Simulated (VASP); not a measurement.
# NaI (Fm-3m) in VASP: further runs

Runs on NaI. Level: r2SCAN. Tasks: phonons.

All numbers are computed with VASP 6.6.1; they aren't measurements. Logs are shortened: lines on timing, memory, paths and dates and some standing lists are left out, and cuts for length are marked.

### Step 1. The cell of the first run

It takes space group Fm-3m (No. 225, cubic). Conventional cell: a = 6.434 Å, b = 6.434 Å, c = 6.434 Å, α = 90.00°, β = 90.00°, γ = 90.00°. Na (site symmetry m-3m) has 6 I at 3.22 Å within 4.2 Å. I (site symmetry m-3m) has 6 Na at 3.22 Å within 4.2 Å.

### Step 2. Phonons, r2SCAN (33.30 Å³/atom)

INCAR

```
PREC = Accurate
ENCUT = 520
EDIFF = 1E-8
ISMEAR = 0
SIGMA = 0.01
LREAL = False
LASPH = True
NELM = 100
ALGO = Normal
ISIF = 2
LWAVE = False
LCHARG = False
METAGGA = R2SCAN
LMIXTAU = True
IBRION = 6
NFREE = 2
POTIM = 0.015
NSW = 1
```

KPOINTS

```
Automatic mesh
0
Gamma
  6 6 6
```

POSCAR

```
NaI
1.0
    0.0000000000      3.2171047504      3.2171047504
    3.2171047504      0.0000000000      3.2171047504
    3.2171047504      3.2171047504      0.0000000000
Na I
1 1
Direct
    0.0000000000      0.0000000000      0.0000000000
    0.5000000000      0.5000000000      0.5000000000
```

Potentials or basis: VASP PAW PBE potentials, release 64 (Na_pv, I).

The run is started by

```sh
> cat potpaw_PBE.64/Na_pv/POTCAR potpaw_PBE.64/I/POTCAR > POTCAR
> mpirun -np 1 vasp_std > vasp.out
```

OUTCAR:

```text
PREC = Accurate
   ENCUT = 520
   EDIFF = 1E-8
   ISMEAR = 0
   LREAL = False
   LASPH = True
   NELM = 100
   ISIF = 2
   METAGGA = R2SCAN
   IBRION = 6
   NFREE = 2
   POTIM = 0.015
   NSW = 1

 ion  position               nearest neighbor table
   1  0.000  0.000  0.000-
   2  0.500  0.500  0.500-

  LATTYP: Found a face centered cubic cell.
 ALAT       =     6.4342095008

  Lattice vectors:

 A1 = (   0.0000000000,   3.2171047504,   3.2171047504)
 A2 = (   3.2171047504,   0.0000000000,   3.2171047504)
 A3 = (   3.2171047504,   3.2171047504,   0.0000000000)

Analysis of symmetry for initial positions (statically):
=====================================================================
 Subroutine PRICEL returns:
 Original cell was already a primitive cell.

 Routine SETGRP: Setting up the symmetry group for a
 face centered cubic supercell.

 Subroutine GETGRP returns: Found 48 space group operations
 (whereof 48 operations were pure point group operations)
 out of a pool of 48 trial point group operations.

The static configuration has the point symmetry O_h .

Analysis of symmetry for dynamics (positions and initial velocities):
=====================================================================
 Subroutine PRICEL returns:
 Original cell was already a primitive cell.

 Routine SETGRP: Setting up the symmetry group for a
 face centered cubic supercell.

 Subroutine GETGRP returns: Found 48 space group operations
 (whereof 48 operations were pure point group operations)
 out of a pool of 48 trial point group operations.

The dynamic configuration has the point symmetry O_h .

 Subroutine INISYM returns: Found 48 space group operations
 (whereof 48 operations are pure point group operations),
 and found     1 'primitive' translations

----------------------------------------------------------------------------------------

                                     Primitive cell

  volume of cell :      66.5925

[... 139 lines left out ...]
  external PRESSURE =       1.3261595 kB  Pullay stress =       0.0000000 kB
[... 131 lines left out ...]
--------------------------------------- Ionic step        5  -------------------------------------------

 number of electron      13.9999996 magnetization

 Free energy of the ion-electron system (eV)
  ---------------------------------------------------
  ext. energy  EPLUGINS =         0.00000000
  ---------------------------------------------------
  free energy    TOTEN  =       -31.08555932 eV

  energy without entropy =      -31.08555932  energy(sigma->0) =      -31.08555932

 E-fermi :   0.7264     XC(G=0):  -8.1458

 val. band max:        0.6065304873   @ k =   0.0000   0.0000   0.0000
 cond. band min:       5.1010164656   @ k =   0.0000   0.0000   0.0000
 fundamental gap:      4.4944859783
 Fermi energy:         0.7263806912

 k-point     1 :       0.0000    0.0000    0.0000
  band No.  band energies     occupation
      1     -22.6265      2.00000
      2     -22.6262      2.00000
      3     -22.6262      2.00000
      4     -10.7874      2.00000
      5       0.6064      2.00000
      6       0.6065      2.00000
      7       0.6065      2.00000
      8       5.1010      0.00000
      9       9.0805      0.00000
     10       9.0805      0.00000
     11       9.0806      0.00000
[... 309 lines left out ...]
 k-point    24 :       0.0000   -0.3333    0.3333
  band No.  band energies     occupation
      1     -22.6297      2.00000
      2     -22.6292      2.00000
      3     -22.6273      2.00000
      4     -10.3635      2.00000
      5      -1.0091      2.00000
      6      -0.9097      2.00000
      7       0.0695      2.00000
      8       6.8467      0.00000
      9       8.4688      0.00000
     10       9.4680      0.00000
     11      10.0680      0.00000

 [... further k-points ...]

------------------------ aborting loop because EDIFF is reached ----------------------------------------

  FORCE on cell =-STRESS in cart. coord.  units (eV):
  Direction    XX          YY          ZZ          XY          YZ          ZX
  --------------------------------------------------------------------------------------
  -------------------------------------------------------------------------------------
  Total        0.0569452      0.0549088      0.0549088      0.0000000     -0.0000000      0.0000000
  in kB        1.3700689      1.3210731      1.3210731      0.0000000     -0.0000000      0.0000000
  external PRESSURE =       1.3374050 kB  Pullay stress =       0.0000000 kB
[... 17 lines left out ...]
  FREE ENERGIE OF THE ION-ELECTRON SYSTEM (eV)
  ---------------------------------------------------
  free  energy   TOTEN  =       -31.0855593184 eV

  energy  without entropy=      -31.0855593184  energy(sigma->0) =      -31.08555932

 INTERNAL STRAIN TENSORS FROM DISPLACED ATOMS
 ============================================

 INTERNAL STRAIN TENSOR FOR ION    1 for displacements in x,y,z  (eV/Angst):
          X           Y           Z          XY          YZ          ZX
  --------------------------------------------------------------------------------
  x     0.00000     0.00000     0.00000     0.00000     0.00000     0.00000
  y     0.00000     0.00000     0.00000     0.00000     0.00000     0.00000
  z     0.00000     0.00000     0.00000     0.00000     0.00000     0.00000

 INTERNAL STRAIN TENSOR FOR ION    2 for displacements in x,y,z  (eV/Angst):
          X           Y           Z          XY          YZ          ZX
  --------------------------------------------------------------------------------
  x     0.00000     0.00000     0.00000     0.00000     0.00000     0.00000
  y     0.00000     0.00000     0.00000     0.00000     0.00000     0.00000
  z     0.00000     0.00000     0.00000     0.00000     0.00000     0.00000

 Eigenvectors and eigenvalues of the dynamical matrix
 ----------------------------------------------------

   1 f  =    3.479326 THz    21.861252 2PiTHz  116.057833 cm-1    14.389331 meV
             X         Y         Z           dx          dy          dz
      0.000000  0.000000  0.000000    -0.913415    0.000000    0.000000
      3.217105  3.217105  3.217105     0.407030    0.000000    0.000000
[... 21 lines left out ...]
   6 f/i=    0.058446 THz     0.367227 2PiTHz    1.949547 cm-1     0.241713 meV
             X         Y         Z           dx          dy          dz
      0.000000  0.000000  0.000000     0.000000    0.191349    0.359248
      3.217105  3.217105  3.217105     0.000000    0.429406    0.806187

 ELASTIC MODULI CONTR FROM IONIC RELAXATION (kBar)
 Direction    XX          YY          ZZ          XY          YZ          ZX
 --------------------------------------------------------------------------------
 XX           0.0000      0.0000      0.0000      0.0000      0.0000      0.0000
 YY           0.0000      0.0000      0.0000      0.0000      0.0000      0.0000
 ZZ           0.0000      0.0000      0.0000      0.0000      0.0000      0.0000
 XY           0.0000      0.0000      0.0000      0.0000      0.0000      0.0000
 YZ           0.0000      0.0000      0.0000      0.0000      0.0000      0.0000
 ZX           0.0000      0.0000      0.0000      0.0000      0.0000      0.0000
 --------------------------------------------------------------------------------
```

Wall time 15 min (1 thread of Oxide Virtual Turin-like, shared host); peak memory 0.21 GiB.

Results:

```
Highest phonon frequency at Γ, LO-TO splitting left out : 116 cm⁻¹
```

Phonon frequencies in cm⁻¹ (negative: imaginary):
| q point | frequencies |
| --- | --- |
| (0.000, 0.000, 0.000) | -2 -2 -2 116 116 116 |

Caveat: the PAW data sets were made with another functional, which shifts forces and pressure a little; spin-orbit coupling is left out, which moves the levels of the heavy elements.

### Step 3. Phonons, r2SCAN

This run uses another cell than the first one, of 33.80 Å³/atom.

INCAR

```
PREC = Accurate ; ENCUT = 520
EDIFF = 1E-8 ; ISMEAR = 0
SIGMA = 0.01 ; LREAL = False
LASPH = True ; NELM = 80
ALGO = Normal ; ISIF = 2
LWAVE = False ; LCHARG = False
METAGGA = R2SCAN ; LMIXTAU = True
NBANDS = 14 ; IBRION = 6
NFREE = 2 ; POTIM = 0.015
NSW = 1
```

KPOINTS

```
regular mesh
0
Gamma
  6 6 6
```

POSCAR

```
NaI
1.0
    0.0000000000      3.2333530298      3.2333530298
    3.2333530298      0.0000000000      3.2333530298
    3.2333530298      3.2333530298      0.0000000000
Na I
1 1
Direct
    0.0000000000      0.0000000000      0.0000000000
    0.5000000000      0.5000000000      0.5000000000
```

Potentials or basis: VASP PAW PBE potentials, release 64 (Na_pv, I).

The run is started by

```sh
> cat potpaw_PBE.64/Na_pv/POTCAR potpaw_PBE.64/I/POTCAR > POTCAR
> mpirun -np 1 vasp_std > vasp.out
```

OUTCAR:

```text
PREC = Accurate
   ENCUT = 520
   EDIFF = 1E-8
   ISMEAR = 0
   LREAL = False
   LASPH = True
   NELM = 80
   ISIF = 2
   METAGGA = R2SCAN
   IBRION = 6
   NFREE = 2
   POTIM = 0.015
   NSW = 1

 ion  position               nearest neighbor table
   1  0.000  0.000  0.000-
   2  0.500  0.500  0.500-
[... 785 lines left out ...]
  --------------------------------------------------------------------------------
  x     0.00000     0.00000     0.00000     0.00000     0.00000     0.00000
  y     0.00000     0.00000     0.00000     0.00000     0.00000     0.00000
  z     0.00000     0.00000     0.00000     0.00000     0.00000     0.00000

 INTERNAL STRAIN TENSOR FOR ION    2 for displacements in x,y,z  (eV/Angst):
          X           Y           Z          XY          YZ          ZX
  --------------------------------------------------------------------------------
  x     0.00000     0.00000     0.00000     0.00000     0.00000     0.00000
  y     0.00000     0.00000     0.00000     0.00000     0.00000     0.00000
  z     0.00000     0.00000     0.00000     0.00000     0.00000     0.00000

 Eigenvectors and eigenvalues of the dynamical matrix
 ----------------------------------------------------

   1 f  =    3.007720 THz    18.898061 2PiTHz  100.326733 cm-1    12.438924 meV
             X         Y         Z           dx          dy          dz
      0.000000  0.000000  0.000000     0.000000    0.891489    0.000000
      3.233353  3.233353  3.233353     0.000000   -0.453041    0.000000
[... 21 lines left out ...]
   6 f/i=    0.204147 THz     1.282690 2PiTHz    6.809594 cm-1     0.844282 meV
             X         Y         Z           dx          dy          dz
      0.000000  0.000000  0.000000     0.000000    0.000000   -0.453041
      3.233353  3.233353  3.233353     0.000000    0.000000   -0.891489

 ELASTIC MODULI CONTR FROM IONIC RELAXATION (kBar)
 Direction    XX          YY          ZZ          XY          YZ          ZX
 --------------------------------------------------------------------------------
 XX           0.0000      0.0000      0.0000      0.0000      0.0000      0.0000
 YY           0.0000      0.0000      0.0000      0.0000      0.0000      0.0000
 ZZ           0.0000      0.0000      0.0000      0.0000      0.0000      0.0000
 XY           0.0000      0.0000      0.0000      0.0000      0.0000      0.0000
 YZ           0.0000      0.0000      0.0000      0.0000      0.0000      0.0000
 ZX           0.0000      0.0000      0.0000      0.0000      0.0000      0.0000
 --------------------------------------------------------------------------------
```

OSZICAR:

```text
N       E                     dE             d eps       ncg     rms          rms(c)
DAV:   1     0.629627980631E+02    0.62963E+02   -0.66699E+03   448   0.918E+02
DAV:   2    -0.257216310767E+02   -0.88684E+02   -0.83213E+02   490   0.241E+02
DAV:   3    -0.324239520279E+02   -0.67023E+01   -0.66558E+01   574   0.627E+01
DAV:   4    -0.325759638196E+02   -0.15201E+00   -0.15196E+00   532   0.989E+00
[... 78 lines left out ...]
DAV:   9    -0.310854961969E+02   -0.51306E-07   -0.11980E-07  1056   0.290E-03    0.398E-03
DAV:  10    -0.310854959572E+02    0.23967E-06   -0.17955E-07   876   0.393E-03    0.117E-03
DAV:  11    -0.310854961518E+02   -0.19458E-06   -0.53140E-08   876   0.200E-03    0.124E-04
DAV:  12    -0.310854961735E+02   -0.21735E-07   -0.12192E-08   984   0.103E-03    0.194E-04
DAV:  13    -0.310854961761E+02   -0.25639E-08   -0.18609E-09   684   0.406E-04
   5 F= -.31085496E+02 E0= -.31085496E+02  d E =-.116069E-45
```

It took 24 min on 1 thread of Oxide Virtual Turin-like, shared host; peak memory 0.23 GiB.

Results:

```
Highest phonon frequency at Γ, LO-TO splitting left out : 100 cm⁻¹
```

Phonon frequencies in cm⁻¹ (negative: imaginary):
| q point | frequencies |
| --- | --- |
| (0.000, 0.000, 0.000) | -7 -7 -7 100 100 100 |

Caveat: the PAW data sets were made with another functional, which shifts forces and pressure a little; spin-orbit coupling is left out, which moves the levels of the heavy elements.

(Part 1 of 2 ends here.)

A second look at the settings:

A setting needs another look in the VASP runs behind these results. r²SCAN is sensitive to the real-space grid, which ENCUT sets, and second derivatives magnify grid errors. So frequencies from this cutoff have to be checked at higher ones.

The runs in the next table were repeated with the change shown and all else as before, and then once more to test whether that is enough.

| run | change | quantity | first run | second run | third run |
| --- | --- | --- | --- | --- | --- |
| step 2: NaI, r2SCAN, 6×6×6 mesh, input cell of 33.30 Å³ per atom | ENCUT 520 → 900, then ENCUT 1200 | highest mode of the calculated cell (cm⁻¹) | 116 | 107 | 103 |
| step 3: NaI, r2SCAN, 6×6×6 mesh, input cell of 33.80 Å³ per atom | ENCUT 520 → 900, then ENCUT 1200 | highest mode of the calculated cell (cm⁻¹) | 100 | 93 | 108 |

The first change moves the values by up to 9 cm⁻¹, and the next by up to 15 cm⁻¹, which is a guide to the uncertainty that this setting still leaves.

All runs used VASP 6.6.1, the later ones in a build with local bug fixes that don't change this comparison. The second runs took 9.0 min to 13 min each on one core of an Intel Xeon, on a shared host.
